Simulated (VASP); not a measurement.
# ZrSe2: the band gap up a ladder of functionals, part 4 of 6

How far up the ladder of functionals must one climb to get the gap of ZrSe2 right? LASPH is on for some levels and off for others; the table marks which. The start is a computed cell from the Materials Project.

VASP 6.6.1, plane waves and PAW; the level of theory is named at each step.

So far, least gap on mesh and path (eV): step 2 (bands, level LDA, k 4×4×2) 0.289; step 3 (bands, level PBEsol, k 4×4×2) 0.330; step 4 (bands, level PBE, k 4×4×2) 0.391; step 5 (bands, level TB-mBJ, k 4×4×2) 0.906; step 7 (bands, level HSE06, k 4×4×2) 1.14.

## Step 8: Dielectric constant for the exchange share

This step: PBE; plane waves and PAW (Zr_sv, Se) (VASP 6.6.1).

The share of exact exchange of the next level is the inverse of the dielectric constant, which this PBE response run supplies.

File INCAR:

```
SYSTEM = ZrSe2
PREC = Accurate
ENCUT = 400
EDIFF = 1E-08
NELM = 100
ISMEAR = 0
SIGMA = 0.01
LREAL = .FALSE.
ALGO = Normal
GGA = PE
NBANDS = 18
LORBIT = 11
LWAVE = .FALSE.
LCHARG = .FALSE.
KPAR = 4
LEPSILON = .TRUE.
```

File POSCAR:

```
ZrSe2
1.0
    3.8111525102      0.0000000000      0.0000000000
   -1.9055762551      3.3005548915      0.0000000000
    0.0000000000      0.0000000000      6.3999068900
Zr Se
1 2
Direct
    0.0000000000      0.0000000000      0.0000000000
    0.6666666700      0.3333333300      0.7558824100
    0.3333333300      0.6666666700      0.2441175900
```

File KPOINTS:

```
Automatic mesh
0
Gamma
7 7 4
0 0 0
```

The projector-augmented-wave data sets are Zr_sv and Se (PBE family, release 64).

Run with:

```sh
$ mpirun -np 4 vasp_std
```

Numbers of over 12 decimals in the logs are rounded to 6 here.

The program printed:

```text
[... set-up lines as in an earlier step ...]
 entering main loop
       N       E                     dE             d eps       ncg     rms          rms(c)
DAV:   1     0.151972546007E+03    0.15197E+03   -0.10104E+04  1008   0.990E+02
DAV:   2    -0.123483230492E+02   -0.16432E+03   -0.16140E+03  1296   0.254E+02
DAV:   3    -0.210914307897E+02   -0.87431E+01   -0.87082E+01  1662   0.549E+01
DAV:   4    -0.212587524562E+02   -0.16732E+00   -0.16717E+00  1430   0.651E+00
DAV:   5    -0.212626773686E+02   -0.39249E-02   -0.39241E-02  1504   0.758E-01    0.128E+01
DAV:   6    -0.196320900362E+02    0.16306E+01   -0.56247E+00  1140   0.129E+01    0.510E+00
DAV:   7    -0.195806266590E+02    0.51463E-01   -0.44132E-01  1278   0.364E+00    0.254E+00
DAV:   8    -0.195788212008E+02    0.18055E-02   -0.89385E-02  1312   0.175E+00    0.461E-01
DAV:   9    -0.195799707323E+02   -0.11495E-02   -0.91880E-03  1200   0.657E-01    0.236E-01
DAV:  10    -0.195802813319E+02   -0.31060E-03   -0.95695E-04  1372   0.233E-01    0.807E-02
DAV:  11    -0.195802829525E+02   -0.16206E-05   -0.42163E-05  1322   0.378E-02    0.262E-02
DAV:  12    -0.195802988999E+02   -0.15947E-04   -0.34464E-05  1106   0.339E-02    0.996E-03
DAV:  13    -0.195803006182E+02   -0.17183E-05   -0.16133E-06  1350   0.681E-03    0.329E-03
DAV:  14    -0.195803010089E+02   -0.39067E-06   -0.97733E-07  1114   0.534E-03    0.703E-04
DAV:  15    -0.195803009830E+02    0.25851E-07   -0.39193E-08  1408   0.112E-03    0.495E-04
DAV:  16    -0.195803010222E+02   -0.39135E-07   -0.20170E-09   696   0.304E-04    0.204E-04
DAV:  17    -0.195803010385E+02   -0.16363E-07   -0.10927E-09   648   0.200E-04    0.535E-05
DAV:  18    -0.195803010371E+02    0.14743E-08   -0.15920E-10   624   0.841E-05
   1 F= -.19580301E+02 E0= -.19580301E+02  d E =-.552816-118
 Linear response reoptimize wavefunctions to high precision
DAV:   1    -0.195803010378E+02   -0.70804E-09   -0.23535E-11   652   0.301E-05
DAV:   2    -0.195803010378E+02    0.10459E-10   -0.61457E-12   618   0.148E-05
 Linear response G [H, r] |phi>, progress :
  Direction:   1
       N       E                     dE             d eps       ncg     rms
RMM:   1    -0.104109818068E+03   -0.10411E+03    0.69485E+02  2122   0.164E+02
RMM:   2    -0.979325774396E+02    0.61772E+01   -0.34390E+01  1913   0.300E+01
RMM:   3    -0.995359554776E+02   -0.16034E+01   -0.11308E+01  2462   0.105E+01
RMM:   4    -0.998942052670E+02   -0.35825E+00   -0.28485E+00  2510   0.509E+00
RMM:   5    -0.999786211595E+02   -0.84416E-01   -0.62362E-01  2530   0.221E+00
RMM:   6    -0.999923145484E+02   -0.13693E-01   -0.11971E-01  2549   0.994E-01
RMM:   7    -0.999955968165E+02   -0.32823E-02   -0.21589E-02  2595   0.414E-01
RMM:   8    -0.999961756846E+02   -0.57887E-03    0.23378E-03  2606   0.190E-01
RMM:   9    -0.999962852580E+02   -0.10957E-03    0.68684E-03  2616   0.900E-02
RMM:  10    -0.999963220117E+02   -0.36754E-04    0.28184E-03  2624   0.469E-02
RMM:  11    -0.999963202560E+02    0.17557E-05    0.28312E-03  2617   0.250E-02
RMM:  12    -0.999963261097E+02   -0.58537E-05    0.28004E-03  2592   0.141E-02
RMM:  13    -0.999963238263E+02    0.22834E-05    0.63848E-05  2555   0.871E-03
RMM:  14    -0.999963244280E+02   -0.60164E-06    0.10264E-03  2504   0.593E-03
RMM:  15    -0.999963238720E+02    0.55592E-06    0.25563E-04  2454   0.445E-03
RMM:  16    -0.999963241340E+02   -0.26200E-06    0.15954E-04  2371   0.366E-03
RMM:  17    -0.999963240370E+02    0.97017E-07    0.20597E-04  2313   0.326E-03
RMM:  18    -0.999963240654E+02   -0.28355E-07   -0.14792E-05  2229   0.303E-03
RMM:  19    -0.999963241112E+02   -0.45790E-07    0.19983E-05  2146   0.291E-03
RMM:  20    -0.999963241387E+02   -0.27572E-07    0.78551E-05  2057   0.285E-03
RMM:  21    -0.999963240571E+02    0.81677E-07    0.60972E-05  2022   0.282E-03
 Linear response G [H, r] |phi>, progress :
  Direction:   2
       N       E                     dE             d eps       ncg     rms
RMM:   1    -0.100879887601E+03   -0.10088E+03    0.73454E+02  2143   0.165E+02
RMM:   2    -0.100905667404E+03   -0.25780E-01   -0.34587E+01  1927   0.302E+01
RMM:   3    -0.102639106501E+03   -0.17334E+01   -0.12477E+01  2463   0.108E+01
RMM:   4    -0.103025466372E+03   -0.38636E+00   -0.28353E+00  2559   0.508E+00
RMM:   5    -0.103103591153E+03   -0.78125E-01   -0.62312E-01  2548   0.221E+00
RMM:   6    -0.103116444649E+03   -0.12853E-01   -0.14011E-01  2604   0.103E+00
RMM:   7    -0.103119528122E+03   -0.30835E-02   -0.31715E-02  2613   0.433E-01
RMM:   8    -0.103120139794E+03   -0.61167E-03    0.13624E-02  2661   0.203E-01
RMM:   9    -0.103120259183E+03   -0.11939E-03    0.82019E-03  2655   0.946E-02
RMM:  10    -0.103120298693E+03   -0.39510E-04    0.79354E-03  2684   0.479E-02
RMM:  11    -0.103120297229E+03    0.14638E-05    0.56352E-03  2683   0.247E-02
RMM:  12    -0.103120303429E+03   -0.61998E-05    0.15633E-03  2648   0.138E-02
RMM:  13    -0.103120300407E+03    0.30218E-05    0.10856E-03  2615   0.825E-03
RMM:  14    -0.103120302982E+03   -0.25742E-05    0.68144E-04  2577   0.546E-03
RMM:  15    -0.103120301703E+03    0.12783E-05    0.22496E-04  2551   0.401E-03
RMM:  16    -0.103120302364E+03   -0.66118E-06    0.20210E-04  2471   0.326E-03
RMM:  17    -0.103120302069E+03    0.29545E-06    0.10754E-05  2410   0.288E-03
RMM:  18    -0.103120302302E+03   -0.23322E-06    0.20302E-04  2311   0.268E-03
RMM:  19    -0.103120302265E+03    0.37596E-07    0.91060E-05  2220   0.258E-03
RMM:  20    -0.103120302418E+03   -0.15337E-06    0.10640E-04  2125   0.252E-03
RMM:  21    -0.103120302383E+03    0.34975E-07    0.85213E-05  2047   0.250E-03
 Linear response G [H, r] |phi>, progress :
  Direction:   3
       N       E                     dE             d eps       ncg     rms
RMM:   1    -0.103275959365E+03   -0.10328E+03    0.74164E+02  2021   0.163E+02
RMM:   2    -0.976320762367E+02    0.56439E+01   -0.40924E+01  1794   0.304E+01
RMM:   3    -0.997462496168E+02   -0.21142E+01   -0.14701E+01  2305   0.104E+01
RMM:   4    -0.100102513838E+03   -0.35626E+00   -0.31505E+00  2366   0.486E+00
RMM:   5    -0.100181347857E+03   -0.78834E-01   -0.62339E-01  2375   0.207E+00
RMM:   6    -0.100195577694E+03   -0.14230E-01   -0.12152E-01  2437   0.908E-01
RMM:   7    -0.100198570255E+03   -0.29926E-02   -0.22168E-02  2490   0.376E-01
RMM:   8    -0.100199030435E+03   -0.46018E-03    0.36195E-03  2484   0.172E-01
RMM:   9    -0.100199127759E+03   -0.97324E-04   -0.82054E-04  2467   0.842E-02
RMM:  10    -0.100199150729E+03   -0.22969E-04    0.88916E-05  2484   0.438E-02
RMM:  11    -0.100199156069E+03   -0.53399E-05   -0.11013E-04  2428   0.237E-02
[...]
RMM:   5    -0.190609033427E+01   -0.11630E-03   -0.97922E-04  2330   0.630E-02
RMM:   6    -0.190611037819E+01   -0.20044E-04   -0.20079E-04  2270   0.282E-02
RMM:   7    -0.190611543392E+01   -0.50557E-05   -0.45413E-05  2240   0.133E-02
RMM:   8    -0.190611639311E+01   -0.95919E-06   -0.22941E-05  2200   0.651E-03
RMM:   9    -0.190611667213E+01   -0.27902E-06   -0.36241E-05  2186   0.336E-03
RMM:  10    -0.190611677921E+01   -0.10708E-06   -0.41790E-07  2126   0.179E-03
RMM:  11    -0.190611679040E+01   -0.11191E-07   -0.13213E-05  2069   0.104E-03
RMM:  12    -0.190611681103E+01   -0.20634E-07   -0.17214E-08  1934   0.629E-04
RMM:  13    -0.190611680918E+01    0.18543E-08   -0.42716E-06  1796   0.436E-04
RMM:  14    -0.190611681480E+01   -0.56264E-08    0.13659E-07  1718   0.335E-04
RMM:  15    -0.190611681382E+01    0.98081E-09   -0.23483E-06  1655   0.285E-04
RMM:  16    -0.190611681528E+01   -0.14637E-08    0.12927E-07  1518   0.260E-04
RMM:  17    -0.190611681523E+01    0.55799E-10   -0.22398E-07  1458   0.249E-04
RMM:  18    -0.190611681526E+01   -0.31356E-10    0.29849E-08  1408   0.243E-04
 change of polarisation eV/A/(eV/A) component  3 :     0.291    -0.374     3.812
 dielectric tensor                  component  3 :     0.654    -0.840     9.569
 Linear response to external field, progress :
  Direction:   1
       N       E                     dE             d eps       ncg     rms          rms(c)
RMM:   1    -0.361510890921E+01   -0.36151E+01   -0.24821E+01  4971   0.630E+00
RMM:   2    -0.411177458378E+01   -0.49667E+00   -0.25919E-01  4247   0.163E+00    0.237E+00
RMM:   3    -0.401956025282E+01    0.92214E-01   -0.35159E-01  4382   0.213E+00    0.128E+00
RMM:   4    -0.412108003904E+01   -0.10152E+00   -0.21349E-01  4365   0.195E+00    0.336E-01
RMM:   5    -0.418316762917E+01   -0.62088E-01   -0.27177E-02  4630   0.651E-01    0.721E-02
RMM:   6    -0.418713075130E+01   -0.39631E-02   -0.81307E-03  4902   0.266E-01    0.368E-02
RMM:   7    -0.419090025313E+01   -0.37695E-02   -0.32468E-03  5041   0.129E-01    0.167E-02
RMM:   8    -0.419106992081E+01   -0.16967E-03   -0.19545E-03  5146   0.671E-02    0.772E-03
RMM:   9    -0.419131630793E+01   -0.24639E-03   -0.11596E-03  5265   0.345E-02    0.199E-03
RMM:  10    -0.419134344931E+01   -0.27141E-04   -0.61969E-04  5429   0.169E-02    0.240E-03
RMM:  11    -0.419137259907E+01   -0.29150E-04   -0.37276E-04  5202   0.949E-03    0.675E-04
RMM:  12    -0.419137100902E+01    0.15901E-05   -0.21839E-04  5487   0.512E-03    0.472E-04
RMM:  13    -0.419137419001E+01   -0.31810E-05   -0.13108E-04  5324   0.277E-03    0.713E-05
RMM:  14    -0.419137566509E+01   -0.14751E-05   -0.81004E-05  5447   0.157E-03    0.293E-05
RMM:  15    -0.419137777232E+01   -0.21072E-05   -0.49010E-05  5233   0.915E-04    0.345E-05
RMM:  16    -0.419138147280E+01   -0.37005E-05   -0.30204E-05  5025   0.602E-04    0.367E-05
RMM:  17    -0.419138002599E+01    0.14468E-05   -0.19125E-05  4616   0.429E-04    0.293E-05
RMM:  18    -0.419138200690E+01   -0.19809E-05   -0.11271E-05  4159   0.334E-04    0.500E-06
 change of polarisation eV/A/(eV/A) component  1 :     7.936    -1.982     0.363
 dielectric tensor                  component  1 :    18.838    -4.455     0.816
 Linear response to external field, progress :
  Direction:   2
       N       E                     dE             d eps       ncg     rms          rms(c)
RMM:   1    -0.362226581206E+01   -0.36223E+01   -0.24893E+01  5037   0.626E+00
RMM:   2    -0.411091230588E+01   -0.48865E+00   -0.25325E-01  4315   0.161E+00    0.237E+00
RMM:   3    -0.402020064504E+01    0.90712E-01   -0.36116E-01  4439   0.212E+00    0.128E+00
RMM:   4    -0.412174632598E+01   -0.10155E+00   -0.21830E-01  4410   0.196E+00    0.336E-01
RMM:   5    -0.418335885717E+01   -0.61613E-01   -0.24116E-02  4701   0.643E-01    0.706E-02
RMM:   6    -0.418714834809E+01   -0.37895E-02   -0.80412E-03  4996   0.268E-01    0.380E-02
RMM:   7    -0.419085902476E+01   -0.37107E-02   -0.61882E-03  5135   0.133E-01    0.172E-02
RMM:   8    -0.419107189979E+01   -0.21288E-03   -0.29505E-03  5315   0.689E-02    0.810E-03
RMM:   9    -0.419133751629E+01   -0.26562E-03   -0.18958E-03  5406   0.359E-02    0.187E-03
RMM:  10    -0.419132014929E+01    0.17367E-04   -0.92842E-04  5568   0.175E-02    0.267E-03
RMM:  11    -0.419137417090E+01   -0.54022E-04   -0.63042E-04  5378   0.981E-03    0.787E-04
RMM:  12    -0.419136554024E+01    0.86307E-05   -0.34178E-04  5674   0.530E-03    0.562E-04
RMM:  13    -0.419137132859E+01   -0.57884E-05   -0.22360E-04  5535   0.278E-03    0.229E-04
RMM:  14    -0.419137772274E+01   -0.63942E-05   -0.12784E-04  5590   0.161E-03    0.626E-05
RMM:  15    -0.419137372388E+01    0.39989E-05   -0.84852E-05  5573   0.937E-04    0.114E-04
RMM:  16    -0.419138159966E+01   -0.78758E-05   -0.47661E-05  5058   0.647E-04    0.563E-05
RMM:  17    -0.419137900863E+01    0.25910E-05   -0.33041E-05  5183   0.439E-04    0.328E-05
RMM:  18    -0.419138009239E+01   -0.10838E-05   -0.17483E-05  4532   0.325E-04    0.167E-05
RMM:  19    -0.419138081700E+01   -0.72461E-06   -0.13097E-05  4038   0.273E-04    0.134E-05
RMM:  20    -0.419138072942E+01    0.87583E-07   -0.66252E-06  3638   0.245E-04    0.163E-05
RMM:  21    -0.419138172427E+01   -0.99485E-06   -0.50082E-06  3709   0.236E-04    0.311E-06
 change of polarisation eV/A/(eV/A) component  2 :    -1.983     7.936     0.000
 dielectric tensor                  component  2 :    -4.457    18.838     0.000
 Linear response to external field, progress :
  Direction:   3
       N       E                     dE             d eps       ncg     rms          rms(c)
RMM:   1    -0.167248437699E+01   -0.16725E+01   -0.86058E+00  2315   0.571E+00
RMM:   2    -0.189989382366E+01   -0.22741E+00   -0.89801E-02  1913   0.119E+00    0.281E+00
RMM:   3    -0.124038241407E+01    0.65951E+00   -0.94748E-01  1770   0.305E+00    0.836E-01
RMM:   4    -0.123310980606E+01    0.72726E-02   -0.11866E-01  1863   0.111E+00    0.520E-01
RMM:   5    -0.127015969345E+01   -0.37050E-01   -0.27974E-02  1802   0.790E-01    0.151E-01
RMM:   6    -0.127511739307E+01   -0.49577E-02   -0.62549E-03  2109   0.232E-01    0.950E-02
RMM:   7    -0.128159651768E+01   -0.64791E-02   -0.18860E-03  1924   0.164E-01    0.368E-02
RMM:   8    -0.128234456168E+01   -0.74804E-03   -0.79746E-04  2179   0.674E-02    0.137E-02
RMM:   9    -0.128257693010E+01   -0.23237E-03   -0.25714E-04  2134   0.423E-02    0.506E-03
RMM:  10    -0.128253966345E+01    0.37267E-04   -0.10642E-03  2304   0.198E-02    0.288E-03
RMM:  11    -0.128254269411E+01   -0.30307E-05   -0.44147E-04  2237   0.120E-02    0.128E-03
RMM:  12    -0.128251726086E+01    0.25433E-04   -0.35623E-04  2362   0.698E-03    0.962E-04
RMM:  13    -0.128253655946E+01   -0.19299E-04   -0.32268E-04  2295   0.404E-03    0.415E-04
RMM:  14    -0.128250915165E+01    0.27408E-04    0.84766E-05  2370   0.239E-03    0.207E-04
RMM:  15    -0.128252130722E+01   -0.12156E-04   -0.14610E-04  2372   0.141E-03    0.168E-04
RMM:  16    -0.128251683602E+01    0.44712E-05    0.21341E-06  2247   0.972E-04    0.701E-05
RMM:  17    -0.128251570145E+01    0.11346E-05    0.38379E-05  2167   0.629E-04    0.756E-05
RMM:  18    -0.128251362576E+01    0.20757E-05    0.77965E-06  2032   0.475E-04    0.327E-05
RMM:  19    -0.128251450851E+01   -0.88275E-06   -0.22579E-05  1712   0.356E-04    0.480E-05
RMM:  20    -0.128251391403E+01    0.59448E-06   -0.39505E-06  1606   0.304E-04    0.305E-05
RMM:  21    -0.128251317124E+01    0.74279E-06    0.43413E-06  1829   0.281E-04    0.138E-05
RMM:  22    -0.128251344621E+01   -0.27497E-06    0.59870E-06  1354   0.242E-04    0.197E-05
RMM:  23    -0.128251343285E+01    0.13358E-07    0.44959E-06  1221   0.228E-04    0.189E-05
RMM:  24    -0.128251310053E+01    0.33232E-06    0.42327E-06  1190   0.218E-04    0.182E-05
RMM:  25    -0.128251296949E+01    0.13105E-06    0.14332E-05  1143   0.213E-04    0.186E-05
 change of polarisation eV/A/(eV/A) component  3 :     0.100    -0.307     2.354
 dielectric tensor                  component  3 :     0.224    -0.690     6.291
 Born effective charges drift removed
```

The job ended after 1.7 min (4 MPI ranks of Intel Xeon 6975P-C (Granite Rapids), shared host; peak memory 1.2 GiB; 6.6 min of CPU time).

OUTCAR, selected parts (step 8):

```text
   k-points           NKPTS =     28   k-points in BZ     NKDIM =     28   number of bands    NBANDS=     18

   NELECT =      24.0000    total number of electrons

  Total        0.1307775      0.1307775      0.6600528     -0.0000000      0.0000000      0.0000000
  in kB        2.6027147      2.6027147     13.1362771     -0.0000000      0.0000000      0.0000000
  external PRESSURE =       6.1139022 kB  Pullay stress =       0.0000000 kB

 POSITION                                       TOTAL-FORCE (eV/Angst)
 -----------------------------------------------------------------------------------
      0.00000      0.00000      0.00000         0.000000      0.000000      0.000000
      1.90558      1.10018      4.83758        -0.000000     -0.000000     -0.129926
     -0.00000      2.20037      1.56233         0.000000      0.000000      0.129926
 -----------------------------------------------------------------------------------
    total drift:                                0.000000      0.000000      0.000000

 MACROSCOPIC STATIC DIELECTRIC TENSOR (including local field effects in DFT)
 ------------------------------------------------------
          18.838288     0.000000     0.000000
           0.000000    18.838288     0.000000
          -0.000000     0.000000     6.291156
 ------------------------------------------------------

 PIEZOELECTRIC TENSOR (including local field effects)  for field in x, y, z        (C/m^2)
          XX          YY          ZZ          XY          YZ          ZX
  --------------------------------------------------------------------------------
  x     0.00000     0.00000     0.00000     0.00000     0.00000     0.00000
  y     0.00000     0.00000     0.00000     0.00000     0.00000     0.00000
  z     0.00000     0.00000     0.00000     0.00000     0.00000     0.00000

 BORN EFFECTIVE CHARGES (including local field effects) (in |e|, cummulative output)
 ---------------------------------------------------------------------------------
 ion    1
    1     8.70762     0.00000     0.00000
    2     0.00000     8.70762    -0.00000
    3     0.00000    -0.00000     1.78675
 ion    2
    1    -4.35381     0.00000     0.00000
    2     0.00000    -4.35381     0.00000
    3    -0.00000    -0.00000    -0.89338
 ion    3
    1    -4.35381     0.00000     0.00000
    2     0.00000    -4.35381     0.00000
    3    -0.00000    -0.00000    -0.89338

[... 6 parts as in an earlier step ...]

[... 4 further parts left out ...]
```

Energies printed during the response cycles are not total energies of the cell. The dielectric response converges more slowly with the mesh than energies do, so tensor and charges may still move on a finer one.

Numbers from this step:

* irreducible k-points: 28
* Fermi energy: 3.959 eV
* pressure: 0.6114 GPa
* conduction bottom at k: 0.4286, 0, 0.5
* gap on the k-mesh: 0.4862 eV
* least direct gap on the k-mesh: 1.107 eV

Electronic dielectric tensor with local fields:

```
18.84  0.00  0.00
 0.00 18.84  0.00
 0.00  0.00  6.29
```

Born effective charge (e), principal values of the symmetric part by kind of site:

```csv
atom,atoms with these values,low,middle,high,mean
Zr1,1,1.79,8.71,8.71,6.40
Se2,2,-4.35,-4.35,-0.89,-3.20
```

In full for Se2:

```
-4.35  0.00  0.00
 0.00 -4.35  0.00
 0.00  0.00 -0.89
```

Force by atom:

```csv
atom,x (eV/Å),y (eV/Å),z (eV/Å),size
Zr1,0.000,0.000,0.000,0.000
Se2,0.000,0.000,-0.130,0.130
Se3,0.000,0.000,0.130,0.130
```

The Born charges sum to zero; the printed set may have that rule imposed, so this is no test.

## Rerun: LASPH was left off and too coarse a k mesh for the dielectric tensor

The input of the dielectric run in step 8 doesn't set LASPH, which is off by default. Inside the PAW spheres, exchange and correlation then miss part of what the density's non-spherical shape contributes. That usually matters most for d and f shells, such as those of Zr, and VASP doesn't warn of it.

The dielectric tensor of the same run comes from a 7×7×4 mesh. It converges far more slowly with the k mesh than the energy does, because the transitions with the least energy weigh most and often lie in a small part of the zone. VASP doesn't warn of that, so only denser meshes can show it.

The rerun turns LASPH on and has a denser mesh. Changes to INCAR:

```diff
-KPAR = 4
+KPAR = 1
+LASPH = .TRUE.
```

KPOINTS:

```
Automatic mesh
0
Gamma
28 28 16
0 0 0
```

VASP rounds the bands to 24 for these ranks. The runs of the test:

| run | LASPH | k mesh | ε∞ xx | Born charge xx of the first Zr (e) | Born charge zz of the first Zr (e) | Born charge xx of the first Se (e) | wall time |
| --- | --- | --- | --- | --- | --- | --- | --- |
| first run | off | 7×7×4 | 18.838 | 8.708 | 1.787 | -4.354 | 1.7 min |
| the same again | off | 7×7×4 | 18.838 | 8.708 | 1.787 | -4.354 | 2.8 min |
| test | on | 11×11×6 | 15.631 | 7.697 | 1.736 | -3.849 | 7.7 min |
| test | on | 14×14×8 | 15.088 | 7.572 | 1.731 | -3.786 | 8.6 min |
| test | on | 21×21×12 | 14.874 | 7.534 | 1.730 | -3.767 | 26 min |
| rerun | on | 28×28×16 | 14.863 | 7.533 | 1.730 | -3.766 | 57 min |

The last two rows agree within 0.012 in ε∞ and 0.002 e, so these results are converged in these settings to about that. The first run was on 4 MPI ranks of Intel Xeon 6975P-C (Granite Rapids), shared host. The new runs used another build of VASP 6.6.1, on 8 MPI ranks of AMD EPYC (Zen 3) in a virtual machine, shared host.

ε∞ xx goes from 18.838 to 14.863 (-21.1 %), the Born charge xx of the first Zr goes from 8.708 to 7.533 e (-13.5 %) and the Born charge zz of the first Zr goes from 1.787 to 1.730 e (-3.2 %). These values supersede the first ones. Other numbers and conclusions above still rest on the first settings, and may be off too.

(Continued in part 5 of 6.)

[Lines on the potential files, build, host, timing and source positions are cut from VASP's logs without a mark.]

[Logs are printed without paths, hosts, clocks, repeated set-up lines and the standing remarks that a program may print on its own settings, such as how far it seeks lower states.]

[Hosts, paths, dates, database ids (printed as entryN), source tags and the programs' standing remarks are cut or masked in the printed files.]

[In band tables of VASP the shares of atoms and orbitals are scaled to a sum of 1 inside the atoms' spheres.]
